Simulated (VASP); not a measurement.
# G0W0 gap of GaN against strain, part 2 of 4

How does the quasiparticle gap of GaN follow strain, and does the starting functional get the slope right? The cell is of the zinc-blende type, one of the forms listed for this formula, which need not be the common one. The start is a computed cell from the Materials Project.

VASP 6.6.1, plane waves and PAW; the level of theory is named at each step.

So far, gap on the k-mesh (eV): step 3 (empty bands) 1.72.

## (4) G0W0

This step: G0W0 on PBE; plane waves and PAW (Ga_d_GW, N_GW) (VASP 6.6.1).

One pass of GW corrects the levels to first order, with G and W from the starting orbitals.

INCAR

```
SYSTEM = GaN
PREC = Accurate
ENCUT = 450
ISMEAR = 0
SIGMA = 0.01
LREAL = .FALSE.
GGA = PE
NBANDS = 96
ALGO = EVGW0
NELMGW = 1
ENCUTGW = 150
NOMEGA = 48
PRECFOCK = Fast
NBANDSGW = 24
LWAVE = .FALSE.
LCHARG = .FALSE.
```

POSCAR

```
GaN
1.0
    0.0000000000      2.2535006075      2.2535006075
    2.2535006075      0.0000000000      2.2535006075
    2.2535006075      2.2535006075      0.0000000000
Ga N
1 1
Direct
    0.0000000000      0.0000000000      0.0000000000
    0.2500000000      0.2500000000      0.2500000000
```

KPOINTS

```
Automatic mesh
0
Gamma
6 6 6
0 0 0
```

Potentials, in the order of the species: Ga_d_GW and N_GW (PBE family, release 64).

Command:

```console
$ mpirun -np 8 vasp_std
```

Log:

```text
[banner, memory and clock lines left out]
running    8 mpi-ranks, on    1 nodes
 distrk:  each k-point on    8 cores,    1 groups
 distr:  one band on    1 cores,    8 groups

 POSCAR found type information on POSCAR GaN
 POSCAR found :  2 types and       2 ions
 [... a notice as in an earlier step ...]

|                                                                             |
|           W    W    AA    RRRRR   N    N  II  N    N   GGGG   !!!           |
|           W    W   A  A   R    R  NN   N  II  NN   N  G    G  !!!           |
|           W    W  A    A  R    R  N N  N  II  N N  N  G       !!!           |
|           W WW W  AAAAAA  RRRRR   N  N N  II  N  N N  G  GGG   !            |
|           WW  WW  A    A  R   R   N   NN  II  N   NN  G    G                |
|           W    W  A    A  R    R  N    N  II  N    N   GGGG   !!!           |
|                                                                             |
|     The default for ENCUTGWSOFT is different in this version of VASP.       |
|     please manually set ENCUTGWSOFT =150 in the INCAR file.                 |
|                                                                             |

 LDA part: xc-table for (Slater+PW92), standard interpolation
 found WAVECAR, reading the header
 POSCAR, INCAR and KPOINTS ok, starting setup
 FFT: planning ... GRIDC
 FFT: planning ... GRID_SOFT
 FFT: planning ... GRID
 reading WAVECAR
 the WAVECAR file was read successfully
 initial charge from wavefunction
 available memory per node:     34.02 GB, setting MAXMEM to     34832

 The Fermi energy was updated, please check that it is located mid-gap
 values below the HOMO (VB) or above the LUMO (CB) will cause erroneous energies
 E-fermi :   5.9591

 calculate exact exchange contribution
 the WAVEDER file was read successfully
energies w=
    0.000    0.000    0.753    0.000    1.503    0.000    2.246    0.000
    2.982    0.000    3.706    0.000    4.419    0.000    5.120    0.000
    5.807    0.000    6.481    0.000    7.144    0.000    7.795    0.000
    8.438    0.000    9.072    0.000    9.701    0.000   10.327    0.000
   10.951    0.000   11.577    0.000   12.206    0.000   12.843    0.000
   13.490    0.000   14.150    0.000   14.828    0.000   15.529    0.000
   16.256    0.000   17.015    0.000   17.812    0.000   18.657    0.000
   19.556    0.000   20.522    0.000   21.566    0.000   22.704    0.000
   23.957    0.000   25.348    0.000   26.911    0.000   28.683    0.000
   30.720    0.000   33.095    0.000   35.906    0.000   39.294    0.000
   43.467    0.000   48.737    0.000   55.606    0.000   64.931    0.000
   78.294    0.000   98.995    0.000  135.241    0.000  214.665    0.000
 responsefunction array rank=     120
 LDA part: xc-table for (Slater+PW92), standard interpolation

 min. memory requirement per mpi rank    143.2 MB, per node   1146.0 MB

 allocating   6 responsefunctions rank=   120
 shmem allocating  48 responsefunctions rank=   120
 response function shared by NCSHMEM nodes    1
 Doing            6  frequencies on each core in blocks of           48
NQ=   1    0.0000    0.0000    0.0000,
|.........|.........|.........|.........|.........|.........|.........|.........
 performed        411000 updates of chi_q(r,r)
 total number of BLAS operations         42.08 Gflops
NQ=   2    0.1667    0.0000    0.0000,
|.........|.........|.........|.........|.........|.........|.........|.........
 performed       1136000 updates of chi_q(r,r)
 total number of BLAS operations         94.45 Gflops
NQ=   3    0.3333    0.0000    0.0000,
|.........|.........|.........|.........|.........|.........|.........|.........
 performed       1861000 updates of chi_q(r,r)
 total number of BLAS operations        150.18 Gflops
NQ=   4    0.5000    0.0000    0.0000,
|.........|.........|.........|.........|.........|.........|.........|.........
 performed       2475000 updates of chi_q(r,r)
 total number of BLAS operations        190.02 Gflops
NQ=   5    0.1667    0.1667    0.0000,
|.........|.........|.........|.........|.........|.........|.........|.........
 performed       3200000 updates of chi_q(r,r)
 total number of BLAS operations        244.61 Gflops
NQ=   6    0.3333    0.1667    0.0000,
|.........|.........|.........|.........|.........|.........|.........|.........
 performed       4321000 updates of chi_q(r,r)
 total number of BLAS operations        315.69 Gflops
NQ=   7    0.5000    0.1667    0.0000,
|.........|.........|.........|.........|.........|.........|.........|.........
 performed       5442000 updates of chi_q(r,r)
 total number of BLAS operations        393.30 Gflops
NQ=   8   -0.3333    0.1667    0.0000,
|.........|.........|.........|.........|.........|.........|.........|.........
 performed       6563000 updates of chi_q(r,r)
 total number of BLAS operations        472.58 Gflops
NQ=   9   -0.1667    0.1667    0.0000,
|.........|.........|.........|.........|.........|.........|.........|.........
 performed       7537000 updates of chi_q(r,r)
 total number of BLAS operations        542.91 Gflops
NQ=  10    0.3333    0.3333    0.0000,
|.........|.........|.........|.........|.........|.........|.........|.........
 performed       8262000 updates of chi_q(r,r)
 total number of BLAS operations        587.85 Gflops
NQ=  11    0.5000    0.3333    0.0000,
|.........|.........|.........|.........|.........|.........|.........|.........
 performed       9383000 updates of chi_q(r,r)
 total number of BLAS operations        675.79 Gflops
NQ=  12   -0.3333    0.3333    0.0000,
|.........|.........|.........|.........|.........|.........|.........|.........
 performed      10357000 updates of chi_q(r,r)
 total number of BLAS operations        755.29 Gflops
NQ=  13    0.5000    0.5000    0.0000,
|.........|.........|.........|.........|.........|.........|.........|.........
 performed      10907000 updates of chi_q(r,r)
 total number of BLAS operations        792.55 Gflops
NQ=  14    0.5000    0.3333    0.1667,
|.........|.........|.........|.........|.........|.........|.........|.........
 performed      12166000 updates of chi_q(r,r)
 total number of BLAS operations        883.51 Gflops
NQ=  15   -0.3333    0.3333    0.1667,
|.........|.........|.........|.........|.........|.........|.........|.........
 performed      13352000 updates of chi_q(r,r)
 total number of BLAS operations        967.36 Gflops
NQ=  16   -0.3333    0.5000    0.1667,
|.........|.........|.........|.........|.........|.........|.........|.........
 performed      14330000 updates of chi_q(r,r)
 total number of BLAS operations       1052.05 Gflops
 resolving degeneracies of screened two electron integrals

 calculate QP shifts <psi_nk| G(iteration)W_0 |psi_nk>: iteration 1
 entering main loop
```

Elapsed: 49 s, on 8 MPI ranks of Intel Xeon 6975P-C (Granite Rapids), shared host; peak memory 1.6 GiB; 5.1 min of CPU time.

Parts of OUTCAR (step 4):

```text
The static configuration has the point symmetry T_d .

 Found     16 irreducible k-points:

   k-points           NKPTS =     16   k-points in BZ     NKDIM =    216   number of bands    NBANDS=     96

   NELECT =      18.0000    total number of electrons

 E-fermi :   5.9591

 QP shifts <psi_nk| G(iteration)W_0 |psi_nk>: iteration 1
 for sc-GW calculations column KS-energies equals QP-energies in previous step
 and V_xc(KS)=  KS-energies - (<T + V_ion + V_H > + <T+V_H+V_ion>^1  + <V_x>^1)
 k-point   1 :       0.0000    0.0000    0.0000
  band No.  KS-energies  QP-energies   sigma(KS)   V_xc(KS)     V^pw_x(r,r')   Z            occupation Imag(sigma)
    ...
      6      -8.0769     -11.0780     -25.8983     -21.8074     -35.1863       0.7336       2.0000       0.1934
      7       5.0978       4.5510     -18.4471     -17.7320     -21.3412       0.7646       2.0000       0.0965
      8       5.0978       4.5510     -18.4471     -17.7320     -21.3412       0.7646       2.0000       0.0965
      9       5.0978       4.5510     -18.4471     -17.7320     -21.3412       0.7646       2.0000       0.0965
     10       6.8203       7.4202     -12.6078     -13.3584      -9.0917       0.7991       0.0000      -0.0625
     11      15.3897      16.0909     -10.5459     -11.4287      -5.3700       0.7943       0.0000      -0.1378
     12      15.3897      16.0909     -10.5459     -11.4287      -5.3700       0.7943       0.0000      -0.1378
     13      15.3897      16.0909     -10.5459     -11.4287      -5.3700       0.7943       0.0000      -0.1378
    ...

 k-point   2 :       0.1667    0.0000    0.0000
  band No.  KS-energies  QP-energies   sigma(KS)   V_xc(KS)     V^pw_x(r,r')   Z            occupation Imag(sigma)
    ...
      6      -8.0783     -11.0747     -25.8914     -21.8023     -35.1818       0.7328       2.0000       0.1945
      7       2.8139       2.0830     -16.8433     -15.8781     -19.9341       0.7573       2.0000       0.1186
      8       4.8276       4.2478     -18.2165     -17.4564     -21.1554       0.7628       2.0000       0.0993
      9       4.8276       4.2478     -18.2165     -17.4564     -21.1554       0.7628       2.0000       0.0993
     10       8.4316       9.1202     -13.3192     -14.1932      -9.6526       0.7878       0.0000      -0.0682
     11      14.3525      15.1162     -11.0596     -12.0273      -5.9627       0.7892       0.0000      -0.1340
     12      15.7452      16.4668     -10.7371     -11.6524      -5.4469       0.7883       0.0000      -0.1540
     13      15.7452      16.4668     -10.7371     -11.6524      -5.4469       0.7883       0.0000      -0.1540
    ...

 k-point   3 :       0.3333    0.0000    0.0000
  band No.  KS-energies  QP-energies   sigma(KS)   V_xc(KS)     V^pw_x(r,r')   Z            occupation Imag(sigma)
    ...
      6      -7.5924     -10.0128     -23.2055     -19.8729     -31.8725       0.7263       2.0000       0.4217
      7      -0.2621      -1.2037     -15.6521     -14.3659     -19.7106       0.7320       2.0000       0.2131
      8       4.3496       3.7174     -17.8606     -17.0297     -20.8861       0.7609       2.0000       0.1036
      9       4.3496       3.7174     -17.8606     -17.0297     -20.8861       0.7609       2.0000       0.1036
     10       9.5607      10.3072     -12.1366     -13.0758      -7.8799       0.7948       0.0000      -0.0856
     11      13.7371      14.5784     -12.5007     -13.6038      -7.2436       0.7627       0.0000      -0.1518
     12      15.7162      16.3785     -10.6976     -11.5369      -5.4669       0.7891       0.0000      -0.1622
     13      15.7162      16.3785     -10.6976     -11.5369      -5.4669       0.7891       0.0000      -0.1622
    ...

[... 7 parts as in an earlier step ...]

[... 5 further parts left out ...]
```

Numbers from this step:

```yaml
quasiparticle_gap_on_the_mesh: 2.869 eV
smallest_direct_quasiparticle_gap_on_the_mesh: 2.869 eV
gap_of_the_starting_orbitals_on_the_mesh: 1.722 eV
```

GW takes the gap from 1.722 to 2.869 eV. Spin-orbit coupling is left out. The value holds for 96 bands, ENCUTGW = 150 eV and this mesh, and isn't shown to be converged in them.

## (5) Ground state of a strained cell, scale 0.94

This step: PBE; plane waves and PAW (Ga_d_GW, N_GW) (VASP 6.6.1).

The volume is scaled by 0.94, at the same cutoff, mesh and band count, and the chain is run again.

INCAR

```
SYSTEM = GaN
PREC = Accurate
ENCUT = 450
EDIFF = 1E-08
NELM = 100
ISMEAR = 0
SIGMA = 0.01
LREAL = .FALSE.
ALGO = Normal
GGA = PE
NBANDS = 15
LORBIT = 11
LWAVE = .TRUE.
LCHARG = .FALSE.
KPAR = 8
```

POSCAR

```
GaN
1.0
    0.0000000000      2.2074978911      2.2074978911
    2.2074978911      0.0000000000      2.2074978911
    2.2074978911      2.2074978911      0.0000000000
Ga N
1 1
Direct
    0.0000000000      0.0000000000      0.0000000000
    0.2500000000      0.2500000000      0.2500000000
```

KPOINTS is that of step 4.

Command:

```console
$ mpirun -np 8 vasp_std
```

Log:

```text
[banner, memory and clock lines left out]
running    8 mpi-ranks, on    1 nodes
 distrk:  each k-point on    1 cores,    8 groups
 distr:  one band on    1 cores,    1 groups

 POSCAR found type information on POSCAR GaN
 POSCAR found :  2 types and       2 ions
 [... a notice as in an earlier step ...]

 LDA part: xc-table for (Slater+PW92), standard interpolation
 POSCAR, INCAR and KPOINTS ok, starting setup
 FFT: planning ... GRIDC
 FFT: planning ... GRID_SOFT
 FFT: planning ... GRID
 WAVECAR not read
 entering main loop
       N       E                     dE             d eps       ncg     rms          rms(c)
DAV:   1     0.114193548618E+03    0.11419E+03   -0.10610E+04   551   0.174E+03
DAV:   2    -0.676288341911E+01   -0.12096E+03   -0.11500E+03   515   0.370E+02
DAV:   3    -0.140135387900E+02   -0.72507E+01   -0.72124E+01   620   0.996E+01
DAV:   4    -0.141320549895E+02   -0.11852E+00   -0.11850E+00   564   0.139E+01
DAV:   5    -0.141353713778E+02   -0.33164E-02   -0.33163E-02   661   0.232E+00    0.120E+01
DAV:   6    -0.120286893834E+02    0.21067E+01   -0.53163E+00   741   0.509E+01    0.565E+00
DAV:   7    -0.120299210245E+02   -0.12316E-02   -0.30939E-01   571   0.863E+00    0.346E+00
DAV:   8    -0.120253795778E+02    0.45414E-02   -0.42593E-02   544   0.342E+00    0.331E-01
DAV:   9    -0.120240891389E+02    0.12904E-02   -0.53857E-03   772   0.223E+00    0.684E-02
DAV:  10    -0.120242952393E+02   -0.20610E-03   -0.56899E-04   588   0.535E-01    0.279E-02
DAV:  11    -0.120242764436E+02    0.18796E-04   -0.79670E-05   762   0.227E-01    0.629E-03
DAV:  12    -0.120242779411E+02   -0.14974E-05   -0.75058E-06   564   0.306E-02    0.337E-03
DAV:  13    -0.120242777644E+02    0.17665E-06   -0.54332E-07   709   0.110E-02    0.419E-04
DAV:  14    -0.120242777676E+02   -0.31600E-08   -0.24254E-08   557   0.245E-03
   1 F= -.12024278E+02 E0= -.12024278E+02  d E =-.488878E-97
 writing wavefunctions
```

The job ended after 1.6 s (8 MPI ranks; peak memory 1.1 GiB).

From OUTCAR (step 5):

```text
   ENCUT  =  450.0 eV  33.07 Ry    5.75 a.u.   5.40  5.40  5.40*2*pi/ulx,y,z

   NELECT =      18.0000    total number of electrons

 E-fermi :   5.9323

 k-point     1 :       0.0000    0.0000    0.0000
  band No.  band energies     occupation
    ...
      5      -7.4010      2.00000
      6      -7.4010      2.00000
      7       5.7858      2.00000
      8       5.7858      2.00000
      9       5.7858      2.00000
     10       7.9030      0.00000
     11      16.4638      0.00000
     12      16.4638      0.00000
     13      16.4638      0.00000
     14      24.2316      0.00000
    ...

  Total        2.2679595      2.2679595      2.2679595      0.0000000      0.0000000      0.0000000
  in kB      168.8943001    168.8943001    168.8943001      0.0000000      0.0000000      0.0000000
  external PRESSURE =     168.8943001 kB  Pullay stress =       0.0000000 kB

 POSITION                                       TOTAL-FORCE (eV/Angst)
 -----------------------------------------------------------------------------------
      0.00000      0.00000      0.00000        -0.000000     -0.000000     -0.000000
      1.10375      1.10375      1.10375         0.000000      0.000000      0.000000
 -----------------------------------------------------------------------------------
    total drift:                                0.000012      0.000012      0.000012

  FREE ENERGIE OF THE ION-ELECTRON SYSTEM (eV)
  ---------------------------------------------------
  free  energy   TOTEN  =       -12.0242777676 eV

  energy  without entropy=      -12.0242777676  energy(sigma->0) =      -12.02427777

[... 4 parts as in an earlier step ...]

[... 12 further parts left out ...]
```

This step gave:

```yaml
free_energy_toten: -12.02 eV
fermi_energy: 5.932 eV
pressure: 16.89 GPa
gap_on_the_k_mesh: 2.117 eV
least_direct_gap_on_the_k_mesh: 2.117 eV
```

The run ends at a pressure of 16.89 GPa.

## (6) Empty bands, scale 0.94

The empty bands are made again, for the run that follows.

INCAR

```
SYSTEM = GaN
PREC = Accurate
ENCUT = 450
ISMEAR = 0
SIGMA = 0.01
LREAL = .FALSE.
GGA = PE
NBANDS = 96
ALGO = Exact
NELM = 1
LWAVE = .TRUE.
LCHARG = .FALSE.
LOPTICS = .TRUE.
NEDOS = 1000
CSHIFT = 0.1
```

POSCAR is that of step 5.

KPOINTS is that of step 5.

Command:

```console
$ mpirun -np 8 vasp_std
```

Log:

```text
[... set-up lines as in an earlier step ...]
 entering main loop
       N       E                     dE             d eps       ncg     rms          rms(c)
DIA:   1    -0.120242777836E+02   -0.12024E+02    0.00000E+00     0   0.000E+00
   1 F= -.12024278E+02 E0= -.12024278E+02  d E =-.647488E-71
 writing wavefunctions
 optical routines
 imaginary and real dielectric function
 recalculating local potential from charge density
 direction            1
 direction            2
 direction            3
```

Run time: 2 s. Hardware: 8 MPI ranks; peak memory 0.91 GiB.

From OUTCAR (step 6):

```text
  Total        2.2680026      2.2680026      2.2680026     -0.0000000      0.0000000     -0.0000000
  in kB      168.8975073    168.8975073    168.8975073     -0.0000000      0.0000000     -0.0000000
  external PRESSURE =     168.8975073 kB  Pullay stress =       0.0000000 kB

 POSITION                                       TOTAL-FORCE (eV/Angst)
 -----------------------------------------------------------------------------------
      0.00000      0.00000      0.00000         0.000000      0.000000      0.000000
      1.10375      1.10375      1.10375        -0.000000     -0.000000     -0.000000
 -----------------------------------------------------------------------------------
    total drift:                                0.000012      0.000012      0.000012

  FREE ENERGIE OF THE ION-ELECTRON SYSTEM (eV)
  ---------------------------------------------------
  free  energy   TOTEN  =       -12.0242777836 eV

  energy  without entropy=      -12.0242777836  energy(sigma->0) =      -12.02427778

[... 2 parts as in an earlier step ...]

[... 1 further part left out ...]
[key lines of the parts left out:]
E-fermi :   5.9102
```

## A fault in the set-up: too few frequencies

One setting of the run of step 4 needs a second look, although the log doesn't warn of it: the frequency grid. The input set NOMEGA = 48 and nothing else about the grid, which reaches 215 eV with a spacing of 0.63 eV near 10 eV. A coarse grid also brings a wide broadening, because the default CSHIFT goes as OMEGAMAX/NOMEGA, and that shifts the quasiparticle levels.

The rerun takes more frequencies, sets the end of the grid's dense part (OMEGAMAX), and fixes CSHIFT so that grid and broadening can be tested one at a time. After a fresh ground state and empty bands, the GW step runs with these changes:

```diff
-NOMEGA = 48
+NOMEGA = 384
+MAXMEM = 1400
+OMEGAMAX = 30
+CSHIFT = 0.2
```

MAXMEM only caps each rank's memory. Started by `mpirun -np 8 vasp_std`, it gives these band edges in OUTCAR:

```text
 k-point   1 :       0.0000    0.0000    0.0000
  band No.  KS-energies  QP-energies   sigma(KS)   V_xc(KS)     V^pw_x(r,r')   Z            occupation Imag(sigma)
    ...
      9       5.0978       4.5705     -18.4250     -17.7321     -21.3413       0.7610       2.0000       0.0243
     10       6.8203       7.4097     -12.6155     -13.3584      -9.0917       0.7933       0.0000      -0.0399
```

One finer run alone wouldn't show convergence, so it is part of a series:

| run | NOMEGA | OMEGAMAX (eV) | CSHIFT (eV) | spacing near 10 eV (eV) | gap (eV) | wall time |
| --- | --- | --- | --- | --- | --- | --- |
| first run | 48 | default | default | 0.63 | 2.869 | 49 s |
| the same again | 48 | default | default | 0.63 | 2.869 | 93 s |
| test | 192 | 30 | 0.4 | 0.30 | 2.857 | 1.7 min |
| test | 192 | 30 | 0.2 | 0.30 | 2.839 | 92 s |
| rerun | 384 | 30 | 0.2 | 0.15 | 2.839 | 1.7 min |

Doubling the grid from 192 to 384 points moves the gap by under 1 meV. Halving the broadening from 0.4 to 0.2 eV moves it by 18 meV. So the frequency integration is now good to about 0.02 eV. The first run was on 8 MPI ranks of Intel Xeon 6975P-C (Granite Rapids), shared host. The new runs used another build of VASP 6.6.1, on 8 MPI ranks of AMD EPYC (Zen 4) in a virtual machine, shared host.

The quasiparticle gap on this mesh is 2.84 eV, not 2.87 eV: the first grid put it 0.03 eV (1 %) too high. The GW correction to the starting gap is +1.12 eV in place of +1.15 eV. Any other number above that rests on the quasiparticle levels is still that of the coarse grid. The reruns keep the bands, response cutoff and k mesh of the first, so they say nothing about convergence in those.

(Part 2 of 4 ends here.)

[Lines on the potential files, build, host, timing and source positions are cut from VASP's logs without a mark.]

[Logs are printed without paths, hosts, clocks, repeated set-up lines and the standing remarks that a program may print on its own settings, such as how far it seeks lower states.]

[Hosts, paths, dates, database ids (printed as entryN), source tags and the programs' standing remarks are cut or masked in the printed files.]

[Pressures printed for these runs are not shown converged in the cutoff: they can be off by several GPa and have the wrong sign.]

[In band tables of VASP the shares of atoms and orbitals are scaled to a sum of 1 inside the atoms' spheres.]
